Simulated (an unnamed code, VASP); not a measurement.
# MoSeS: VASP beside the unnamed code

One calculation is typed for both programs; each brings its own data sets. How far apart do they land? The cell is taken from a series of runs on this material, whose earlier steps may have relaxed, scaled, displaced or heated it; both programs get it as it stands.

Calculated with the unnamed code; plane waves, with VASP 6.6.1 beside it; PBEsol.

## 1. Starting point

The cell holds 3 atoms: 1 Mo, 1 S and 1 Se. Its edges and angles: a = 3.203 Å, b = 3.155 Å, c = 30.400 Å, α = 90.0°, β = 90.0°, γ = 120.5°. Vacuum lies along c.

Structure file:

```xyz
3
Lattice="3.2031 0.0000 0.0000 -1.6016 2.7185 0.0000 0.0000 0.0000 30.4000" Properties=species:S:1:pos:R:3
Mo    0.0000    1.8073   10.0246
S     1.6016    0.9089   11.5602
Se    1.6016    0.9084    8.3152
```

## 2. VASP: zone-centre phonons, PBEsol, pair 1

Second derivatives magnify differences that forces hide, and they need a tight electronic threshold.

Lines of VASP's logs that name or quote its potential files are left out.

Contents of INCAR:

```
SYSTEM = MoSeS
PREC = Accurate
ENCUT = 500
EDIFF = 1E-08
NELM = 120
ISMEAR = 0
SIGMA = 0.01
LREAL = .FALSE.
ALGO = Normal
GGA = PS
NBANDS = 19
LASPH = .TRUE.
LORBIT = 11
LWAVE = .FALSE.
LCHARG = .FALSE.
ISIF = 2
LDIPOL = .TRUE.
IDIPOL = 3
DIPOL = 0.5 0.5 0.328
LVHAR = .TRUE.
IBRION = 8
GGA_COMPAT = .FALSE.
EFERMI = MIDGAP
NELMDL = -8
KPAR = 2
```

Contents of POSCAR:

```
MoSeS
1.0
    3.2031081881      0.0000000000      0.0000000000
   -1.6015540940      2.7184936008      0.0000000000
    0.0000000000      0.0000000000     30.4000000000
Mo S Se
1 1 1
Direct
    0.3324173494      0.6648346988      0.3297566052
    0.6671781412      0.3343562824      0.3802689060
    0.6670711761      0.3341423521      0.2735271203
```

Contents of KPOINTS:

```
Automatic mesh
0
Gamma
12 12 1
0 0 0
```

Potentials, in the order of the species: Mo_sv, S and Se (PBE family, release 64).

The run is started by

```sh
$ mpirun -np 2 vasp_std
```

Numbers of over 12 decimals in the logs are rounded to 6 here.

Log:

```text
[banner, memory and clock lines left out]
running    2 mpi-ranks, on    1 nodes
 distrk:  each k-point on    1 cores,    2 groups
 distr:  one band on    1 cores,    1 groups

 POSCAR found type information on POSCAR MoS Se
 POSCAR found :  3 types and       3 ions
|                                                                             |
|               ----> ADVICE to this user running VASP <----                  |
|                                                                             |
|     You enforced a specific xc type in the INCAR file but a different       |
|     [... a line on the potential file left out ...]
|     I HOPE YOU KNOW WHAT YOU ARE DOING!                                     |
|                                                                             |

 LDA part: xc-table for (Slater+PW92), standard interpolation
 POSCAR, INCAR and KPOINTS ok, starting setup
 FFT: planning ... GRIDC
 FFT: planning ... GRID_SOFT
 FFT: planning ... GRID
 WAVECAR not read
 entering main loop
       N       E                     dE             d eps       ncg     rms          rms(c)
DAV:   1     0.149444664104E+03    0.14944E+03   -0.12596E+04  2306   0.992E+02
DAV:   2    -0.109342335122E+02   -0.16038E+03   -0.15608E+03  2323   0.212E+02
DAV:   3    -0.235660330227E+02   -0.12632E+02   -0.12575E+02  2238   0.558E+01
DAV:   4    -0.237199729600E+02   -0.15394E+00   -0.15354E+00  2090   0.677E+00
DAV:   5    -0.237230070262E+02   -0.30341E-02   -0.30335E-02  2153   0.942E-01
DAV:   6    -0.237231202754E+02   -0.11325E-03   -0.11325E-03  2163   0.165E-01
DAV:   7    -0.237231248847E+02   -0.46093E-05   -0.46093E-05  2164   0.300E-02
DAV:   8    -0.237231251280E+02   -0.24332E-06   -0.24322E-06  2204   0.643E-03    0.231E+01
DAV:   9    -0.228120854428E+02    0.91104E+00   -0.80564E+00  1784   0.182E+01    0.746E+00
DAV:  10    -0.226866616119E+02    0.12542E+00   -0.47420E+00  1774   0.122E+01    0.569E+00
DAV:  11    -0.224728102436E+02    0.21385E+00   -0.12371E+00  1765   0.661E+00    0.126E+00
DAV:  12    -0.224683462009E+02    0.44640E-02   -0.56063E-02  2025   0.152E+00    0.676E-01
DAV:  13    -0.224658223463E+02    0.25239E-02   -0.11430E-02  1994   0.772E-01    0.266E-01
DAV:  14    -0.224656275072E+02    0.19484E-03   -0.26008E-03  1957   0.316E-01    0.704E-02
[...]
DAV:  24    -0.224663348060E+02   -0.92622E-05   -0.29601E-07  1777   0.157E-03    0.401E-04
DAV:  25    -0.224663379901E+02   -0.31841E-05   -0.74186E-08  1896   0.753E-04    0.141E-04
DAV:  26    -0.224663398976E+02   -0.19075E-05   -0.33468E-08  1693   0.432E-04    0.208E-04
DAV:  27    -0.224663408154E+02   -0.91782E-06   -0.10936E-08  1716   0.256E-04    0.969E-05
DAV:  28    -0.224663411278E+02   -0.31242E-06   -0.11307E-09  1553   0.178E-04    0.853E-05
DAV:  29    -0.224663412164E+02   -0.88574E-07    0.44935E-10  1279   0.682E-05    0.425E-05
DAV:  30    -0.224663412397E+02   -0.23355E-07    0.70963E-10  1175   0.357E-05    0.180E-05
DAV:  31    -0.224663412463E+02   -0.65288E-08    0.74948E-10  1082   0.239E-05
   1 F= -.22466341E+02 E0= -.22466341E+02  d E =0.000000E+00
 Linear response reoptimize wavefunctions to high precision
DAV:   1    -0.224663412476E+02   -0.13538E-08    0.78622E-10  1270   0.120E-05
DAV:   2    -0.224663412476E+02    0.38199E-10    0.80049E-10  1138   0.398E-06
 Linear response DOF=           9
 Linear response progress:
  Degree of freedom:   1/  9
       N       E                     dE             d eps       ncg     rms          rms(c)
RMM:   1    -0.771053175378E+00   -0.77105E+00    0.37513E+00  3040   0.206E+01
RMM:   2    -0.565962602479E+00    0.20509E+00   -0.29023E-01  4234   0.369E+00    0.177E-01
RMM:   3    -0.565060432933E+00    0.90217E-03   -0.69964E-03  5675   0.560E-01    0.958E-02
RMM:   4    -0.563960005129E+00    0.11004E-02    0.46791E-04  6525   0.178E-01    0.340E-02
RMM:   5    -0.563874833487E+00    0.85172E-04    0.31342E-04  6722   0.539E-02    0.639E-03
RMM:   6    -0.563965632475E+00   -0.90799E-04    0.21612E-04  6164   0.185E-02    0.205E-03
[...]
RMM:   5    -0.922355773303E-01    0.20182E-04   -0.38044E-06  5192   0.107E-02    0.596E-03
RMM:   6    -0.922158859181E-01    0.19691E-04   -0.20454E-07  5075   0.384E-03    0.202E-03
RMM:   7    -0.922257633851E-01   -0.98775E-05    0.14319E-07  4931   0.143E-03    0.565E-04
RMM:   8    -0.922254604301E-01    0.30296E-06    0.18629E-08  5182   0.369E-04    0.205E-04
RMM:   9    -0.922250541069E-01    0.40632E-06    0.52808E-08  5123   0.120E-04    0.999E-05
RMM:  10    -0.922243382551E-01    0.71585E-06   -0.32924E-08  4711   0.122E-04    0.155E-05
RMM:  11    -0.922244696017E-01   -0.13135E-06   -0.41807E-08  5349   0.638E-05    0.642E-06
RMM:  12    -0.922245204687E-01   -0.50867E-07    0.17722E-08  5243   0.514E-05    0.183E-06
RMM:  13    -0.922245255505E-01   -0.50818E-08    0.66082E-09  5209   0.481E-05    0.760E-07
 first order change of Fermi-energy  -0.32171E-03
 force on displaced ion       2 direction 1 :  -9.946  -0.000   0.000
 Linear response progress:
  Degree of freedom:   5/  9
       N       E                     dE             d eps       ncg     rms          rms(c)
RMM:   1    -0.105737031659E+00   -0.10574E+00   -0.12731E-01  4015   0.174E+00
RMM:   2    -0.908753002656E-01    0.14862E-01   -0.12105E-02  2701   0.548E-01    0.127E-01
[...]
RMM:   7    -0.147611703141E+00   -0.12898E-03   -0.22625E-05  3015   0.194E-02    0.972E-03
RMM:   8    -0.147736866795E+00   -0.12516E-03   -0.55577E-06  2716   0.902E-03    0.277E-03
RMM:   9    -0.147757783532E+00   -0.20917E-04   -0.13778E-06  2686   0.352E-03    0.220E-03
[... 3 lines left out ...]
RMM:  13    -0.147883079866E+00   -0.31602E-05   -0.64297E-07  2993   0.111E-03    0.210E-04
RMM:  14    -0.147885897795E+00   -0.28179E-05   -0.65025E-07  2919   0.699E-04    0.111E-04
RMM:  15    -0.147884018718E+00    0.18791E-05    0.45205E-07  3042   0.402E-04    0.658E-05
RMM:  16    -0.147882845113E+00    0.11736E-05   -0.40056E-08  3036   0.247E-04    0.404E-05
RMM:  17    -0.147882052190E+00    0.79292E-06    0.16872E-08  2940   0.119E-04    0.198E-05
RMM:  18    -0.147881032661E+00    0.10195E-05    0.10981E-07  2959   0.112E-04    0.978E-06
RMM:  19    -0.147880647594E+00    0.38507E-06    0.69619E-08  3060   0.818E-05    0.505E-06
RMM:  20    -0.147880526383E+00    0.12121E-06    0.32740E-08  2962   0.706E-05    0.182E-06
RMM:  21    -0.147880531603E+00   -0.52204E-08   -0.25876E-08  2872   0.605E-05    0.779E-07
 first order change of Fermi-energy   0.17253E+00
 force on displaced ion       2 direction 3 :  -0.000  -0.305 -10.122
 Linear response progress:
  Degree of freedom:   7/  9
       N       E                     dE             d eps       ncg     rms          rms(c)
RMM:   1    -0.738753623034E-01   -0.73875E-01   -0.23168E-02  6909   0.125E+00
RMM:   2    -0.675713623935E-01    0.63040E-02   -0.67125E-03  4711   0.368E-01    0.867E-02
RMM:   3    -0.677219533173E-01   -0.15059E-03   -0.56578E-04  4931   0.774E-02    0.519E-02
RMM:   4    -0.678799168494E-01   -0.15796E-03   -0.68962E-05  4907   0.417E-02    0.636E-03
RMM:   5    -0.678569247850E-01    0.22992E-04   -0.59729E-06  5163   0.953E-03    0.221E-03
RMM:   6    -0.678523388984E-01    0.45859E-05   -0.37824E-07  5384   0.288E-03    0.664E-04
RMM:   7    -0.678543029038E-01   -0.19640E-05    0.51979E-08  5070   0.650E-04    0.179E-04
RMM:   8    -0.678546668169E-01   -0.36391E-06   -0.14972E-09  5065   0.242E-04    0.656E-05
RMM:   9    -0.678547483530E-01   -0.81536E-07    0.97663E-09  5303   0.987E-05    0.280E-05
RMM:  10    -0.678547676868E-01   -0.19334E-07   -0.61881E-09  5269   0.485E-05    0.525E-06
RMM:  11    -0.678547800862E-01   -0.12399E-07   -0.40338E-09  5416   0.258E-05    0.238E-06
RMM:  12    -0.678547869466E-01   -0.68604E-08    0.46863E-09  4842   0.216E-05    0.945E-07
 first order change of Fermi-energy  -0.21179E-03
 force on displaced ion       3 direction 1 :  -8.756  -0.001   0.000
 Linear response progress:
  Degree of freedom:   8/  9
       N       E                     dE             d eps       ncg     rms          rms(c)
RMM:   1    -0.729409721483E-01   -0.72941E-01   -0.23169E-02  3959   0.124E+00
RMM:   2    -0.668244133748E-01    0.61166E-02   -0.67919E-03  2704   0.364E-01    0.862E-02
RMM:   3    -0.669707732306E-01   -0.14636E-03   -0.65742E-04  2842   0.774E-02    0.518E-02
RMM:   4    -0.671258442314E-01   -0.15507E-03   -0.76813E-05  2852   0.421E-02    0.724E-03
RMM:   5    -0.671114083901E-01    0.14436E-04   -0.81358E-06  2817   0.109E-02    0.440E-03
RMM:   6    -0.671027937409E-01    0.86146E-05   -0.11410E-06  2754   0.529E-03    0.116E-03
RMM:   7    -0.671023777351E-01    0.41601E-06   -0.11109E-07  3095   0.187E-03    0.484E-04
RMM:   8    -0.671041988428E-01   -0.18211E-05    0.52520E-08  3037   0.536E-04    0.199E-04
RMM:   9    -0.671048348783E-01   -0.63604E-06   -0.65103E-09  3075   0.188E-04    0.413E-05
RMM:  10    -0.671047294980E-01    0.10538E-06   -0.13586E-08  3056   0.674E-05    0.179E-05
RMM:  11    -0.671047199812E-01    0.95168E-08   -0.63279E-09  2924   0.437E-05    0.722E-06
 first order change of Fermi-energy  -0.14643E+00
 force on displaced ion       3 direction 2 :  -0.000  -8.912   0.254
 Linear response progress:
  Degree of freedom:   9/  9
       N       E                     dE             d eps       ncg     rms          rms(c)
RMM:   1    -0.165401743976E+00   -0.16540E+00   -0.10133E-01  4223   0.191E+00
RMM:   2    -0.130625280013E+00    0.34776E-01   -0.19751E-02  2814   0.656E-01    0.341E-01
RMM:   3    -0.126481696357E+00    0.41436E-02   -0.20491E-02  2891   0.437E-01    0.259E-01
RMM:   4    -0.124368222035E+00    0.21135E-02   -0.13360E-03  2534   0.159E-01    0.165E-01
RMM:   5    -0.124549092145E+00   -0.18087E-03   -0.75142E-04  2574   0.134E-01    0.674E-02
RMM:   6    -0.124550307794E+00   -0.12156E-05   -0.14397E-04  2539   0.712E-02    0.260E-02
RMM:   7    -0.124686328915E+00   -0.13602E-03   -0.16530E-05  2793   0.202E-02    0.795E-03
RMM:   8    -0.124768375428E+00   -0.82047E-04   -0.32934E-06  2839   0.856E-03    0.406E-03
RMM:   9    -0.124840746576E+00   -0.72371E-04   -0.26846E-06  2618   0.595E-03    0.239E-03
RMM:  10    -0.124898607465E+00   -0.57861E-04   -0.17049E-06  2734   0.395E-03    0.790E-04
RMM:  11    -0.124926563825E+00   -0.27956E-04   -0.92997E-07  2843   0.231E-03    0.425E-04
RMM:  12    -0.124935063289E+00   -0.84995E-05   -0.32042E-07  2921   0.145E-03    0.390E-04
RMM:  13    -0.124943204359E+00   -0.81411E-05   -0.28827E-07  2937   0.112E-03    0.180E-04
RMM:  14    -0.124942522338E+00    0.68202E-06   -0.78222E-08  3024   0.627E-04    0.136E-04
[...]
RMM:  19    -0.124938164393E+00    0.28839E-06    0.52295E-08  2945   0.411E-05    0.500E-06
RMM:  20    -0.124938043272E+00    0.12112E-06    0.37192E-08  2983   0.418E-05    0.393E-06
RMM:  21    -0.124938069568E+00   -0.26296E-07    0.33461E-08  2833   0.247E-05    0.174E-06
RMM:  22    -0.124938112315E+00   -0.42747E-07    0.21482E-08  2891   0.242E-05    0.101E-06
RMM:  23    -0.124938168719E+00   -0.56404E-07    0.93220E-09  2737   0.218E-05    0.748E-07
RMM:  24    -0.124938222289E+00   -0.53570E-07    0.13793E-08  2786   0.213E-05    0.531E-07
RMM:  25    -0.124938258265E+00   -0.35976E-07    0.61834E-09  2734   0.207E-05    0.308E-07
RMM:  26    -0.124938267832E+00   -0.95669E-08    0.16089E-08  2501   0.203E-05    0.249E-07
 first order change of Fermi-energy   0.44437E+00
 force on displaced ion       3 direction 3 :   0.000   0.252  -8.839
 Linear response finished
```

OUTCAR, selected parts (step 2):

```text
ion  position               nearest neighbor table
   1  0.332  0.665  0.330-   2 2.38   2 2.39   2 2.39   3 2.50   3 2.51   3 2.51
   2  0.667  0.334  0.380-   1 2.38   1 2.39   1 2.39
   3  0.667  0.334  0.274-   1 2.50   1 2.51   1 2.51

  LATTYP: Found a base centered orthorhombic cell.
 ALAT       =     3.2031081881
 B/A-ratio  =     1.6974097915
 C/A-ratio  =     9.4907815206

 Subroutine GETGRP returns: Found  2 space group operations
 (whereof  2 operations were pure point group operations)

The static configuration has the point symmetry C_1h.

 Found     43 irreducible k-points:

   k-points           NKPTS =     43   k-points in BZ     NKDIM =     43   number of bands    NBANDS=     19

   dimension x,y,z NGX =    24 NGY =   24 NGZ =  224
   dimension x,y,z NGXF=    48 NGYF=   48 NGZF=  448

   ENCUT  =  500.0 eV  36.75 Ry    6.06 a.u.   5.84  5.75 55.43*2*pi/ulx,y,z

   NELECT =      26.0000    total number of electrons

 k-points in reciprocal lattice and weights: Automatic mesh
   0.00000000  0.00000000  0.00000000       0.007
   0.08333333  0.00000000  0.00000000       0.028
   0.16666667 -0.00000000  0.00000000       0.028
   0.25000000  0.00000000  0.00000000       0.028
   0.33333333  0.00000000  0.00000000       0.028
   0.41666667  0.00000000  0.00000000       0.028
   0.50000000  0.00000000  0.00000000       0.014
   0.00000000  0.08333333  0.00000000       0.014
   0.08333333  0.08333333  0.00000000       0.028
[...]
0.16666667  0.41666667  0.00000000       0.014
   0.00000000  0.50000000  0.00000000       0.007

 dipolmoment           0.000000      0.000000      0.034271 electrons x Angstroem

 average (electrostatic) potential at core
       1 -84.2415       2 -94.2692       3 -60.9675

  Total        0.3884728      1.5697926      0.0745087      0.0000000     -0.0020376     -0.0000000
  in kB        2.3512440      9.5012194      0.4509662      0.0000000     -0.0123324     -0.0000000
  external PRESSURE =       4.1011432 kB  Pullay stress =       0.0000000 kB

  energy-cutoff  :      500.00
  volume of cell :      264.71
      direct lattice vectors                 reciprocal lattice vectors
     3.203108188  0.000000000  0.000000000     0.312196761  0.183925392  0.000000000
    -1.601554094  2.718493601  0.000000000     0.000000000  0.367850783  0.000000000
     0.000000000  0.000000000 30.400000000     0.000000000  0.000000000  0.032894737

 POSITION                                       TOTAL-FORCE (eV/Angst)
 -----------------------------------------------------------------------------------
      0.00000      1.80735     10.02460        -0.000000     -0.000574      0.044854
      1.60155      0.90895     11.56017        -0.000000     -0.000293      0.004165
      1.60155      0.90836      8.31522         0.000000      0.000867     -0.049018
 -----------------------------------------------------------------------------------
    total drift:                               -0.000000     -0.000018     -0.000218

 Eigenvectors and eigenvalues of the dynamical matrix
 ----------------------------------------------------

   1 f  =   14.289204 THz    89.781718 2PiTHz  476.636549 cm-1    59.095374 meV
             X         Y         Z           dx          dy          dz
      0.000000  1.807349 10.024601    -0.000000   -0.010704   -0.875991
      1.601554  0.908945 11.560175     0.000000    0.022793    0.470614
      1.601554  0.908364  8.315224     0.000000   -0.002730    0.102570

   2 f  =   10.808054 THz    67.909006 2PiTHz  360.517877 cm-1    44.698500 meV
             X         Y         Z           dx          dy          dz
      0.000000  1.807349 10.024601    -0.000000   -0.621556    0.039331
      1.601554  0.908945 11.560175     0.000000    0.753300    0.032380
      1.601554  0.908364  8.315224     0.000000    0.205074   -0.039464

   3 f  =   10.675593 THz    67.076726 2PiTHz  356.099437 cm-1    44.150683 meV
             X         Y         Z           dx          dy          dz
      0.000000  1.807349 10.024601    -0.621501    0.000000   -0.000000
      1.601554  0.908945 11.560175     0.756496   -0.000000   -0.000000
      1.601554  0.908364  8.315224     0.203591   -0.000000    0.000000

   4 f  =    9.404535 THz    59.090439 2PiTHz  313.701537 cm-1    38.894016 meV
             X         Y         Z           dx          dy          dz
      0.000000  1.807349 10.024601    -0.000000    0.034150    0.284214
      1.601554  0.908945 11.560175     0.000000   -0.049597    0.679094
      1.601554  0.908364  8.315224     0.000000   -0.005768   -0.674088

   5 f  =    6.272251 THz    39.409715 2PiTHz  209.219771 cm-1    25.939934 meV
             X         Y         Z           dx          dy          dz
      0.000000  1.807349 10.024601    -0.000000   -0.385888   -0.014649
      1.601554  0.908945 11.560175    -0.000000   -0.524019   -0.006265
      1.601554  0.908364  8.315224     0.000000    0.759105    0.000023

   6 f  =    6.226333 THz    39.121202 2PiTHz  207.688104 cm-1    25.750031 meV
             X         Y         Z           dx          dy          dz
      0.000000  1.807349 10.024601     0.387052   -0.000000   -0.000000
      1.601554  0.908945 11.560175     0.522453   -0.000000   -0.000000
      1.601554  0.908364  8.315224    -0.759759    0.000000   -0.000000

   7 f/i=    0.001726 THz     0.010845 2PiTHz    0.057572 cm-1     0.007138 meV
             X         Y         Z           dx          dy          dz
      0.000000  1.807349 10.024601    -0.000000   -0.680792    0.000063
      1.601554  0.908945 11.560175    -0.000000   -0.393568    0.000130
      1.601554  0.908364  8.315224    -0.000000   -0.617759   -0.000088

   8 f/i=    0.004029 THz     0.025317 2PiTHz    0.134402 cm-1     0.016664 meV
             X         Y         Z           dx          dy          dz
      0.000000  1.807349 10.024601     0.681121   -0.000000    0.000000
      1.601554  0.908945 11.560175     0.393391   -0.000000    0.000000
      1.601554  0.908364  8.315224     0.617509   -0.000000   -0.000000

   9 f/i=    5.330489 THz    33.492449 2PiTHz  177.805967 cm-1    22.045120 meV
             X         Y         Z           dx          dy          dz
      0.000000  1.807349 10.024601    -0.000000   -0.000634    0.387427
      1.601554  0.908945 11.560175    -0.000000   -0.008303    0.562376
      1.601554  0.908364  8.315224     0.000000    0.006042    0.730430

 ELASTIC MODULI CONTR FROM IONIC RELAXATION (kBar)
 Direction    XX          YY          ZZ          XY          YZ          ZX
 --------------------------------------------------------------------------------
 XX        -101.0684    -67.7678   -223.2734     -0.0000      1.5488      0.0000
 YY         -67.7678    -97.3342   -215.3824     -0.0000     -4.4649     -0.0000
 ZZ        -223.2734   -215.3824   -590.3737     -0.0000     -0.8934     -0.0000
 XY          -0.0000     -0.0000     -0.0000    -10.4557     -0.0000      4.0089
 YZ           1.5488     -4.4649     -0.8934     -0.0000   -299.8012     -0.0000
 ZX           0.0000     -0.0000     -0.0000      4.0089     -0.0000   -257.7340
 --------------------------------------------------------------------------------

 vacuum level on the upper side and lower side of the slab         2.925         2.213
```

This run has no spin polarisation, so a moment on Mo, if there is one, isn't seen. The gap is read on the k-mesh alone, so it is an upper bound where the band edges lie off the mesh. Energies printed during the response cycles are not total energies of the cell. The PAW data sets were made with PBE, which is usual practice but a small mismatch for other functionals.

## Correction: the dipole correction in a response run

The input of VASP's phonon run in step 2 combines linear response (IBRION = 8) with the dipole correction (LDIPOL). VASP doesn't warn of that, but in this version the combination can spoil the modes that move atoms along the normal. The modes show it: a free slab can be moved in any direction at no cost, so three of them must be zero, yet only two lie within 10 cm⁻¹ of zero.

The rerun leaves the dipole correction out. Changes to INCAR:

```diff
-LDIPOL = .TRUE.
-IDIPOL = 3
-DIPOL = 0.5 0.5 0.328
-LVHAR = .TRUE.
-KPAR = 2
+KPAR = 16
```

KPAR shares the k points among the ranks. Before and after:

| run | LDIPOL |
| --- | --- |
| first run | on |
| rerun | off |
| finite displacements | on |

The modes in cm⁻¹, with imaginary ones negative and each column sorted, so that a row need not be the same vibration throughout:

| no. | first run | rerun | finite displacements |
| --- | --- | --- | --- |
| 1 | -177.8 | -0.1 | -0.1 |
| 2 | -0.1 | -0.1 | -0.1 |
| 3 | -0.1 | 0.0 | 0.0 |
| 4 | 207.7 | 207.7 | 207.7 |
| 5 | 209.2 | 209.1 | 209.2 |
| 6 | 313.7 | 292.8 | 292.8 |
| 7 | 356.1 | 356.1 | 356.1 |
| 8 | 360.5 | 360.3 | 360.3 |
| 9 | 476.6 | 446.1 | 446.1 |

Finite displacements (IBRION = 6) are an independent check, and do work with the dipole correction. Row by row, the rerun and that check differ by at most 0.1 cm⁻¹. The first run was on 2 MPI ranks of AMD EPYC 7R43 (Zen 3), shared host. The new runs used another build of VASP 6.6.1, on 16 MPI ranks of AMD EPYC (Zen 4) in a virtual machine, shared host.

Row by row, the first run and the rerun differ most at no. 1 (-177.8 against -0.1 cm⁻¹), no. 6 (313.7 against 292.8 cm⁻¹) and no. 9 (476.6 against 446.1 cm⁻¹). The new values replace the first ones. The other numbers above are still those of the first settings.

(Continued in part 2 of 2.)

[Lines on the potential files, build, host, timing and source positions are cut from VASP's logs without a mark.]

[Logs are printed without paths, hosts, clocks, repeated set-up lines and the standing remarks that a program may print on its own settings, such as how far it seeks lower states.]

[Hosts, paths, dates, database ids (printed as entryN), source tags and the programs' standing remarks are cut or masked in the printed files.]

[VASP runs that did not converge can be left out without a line of their own.]
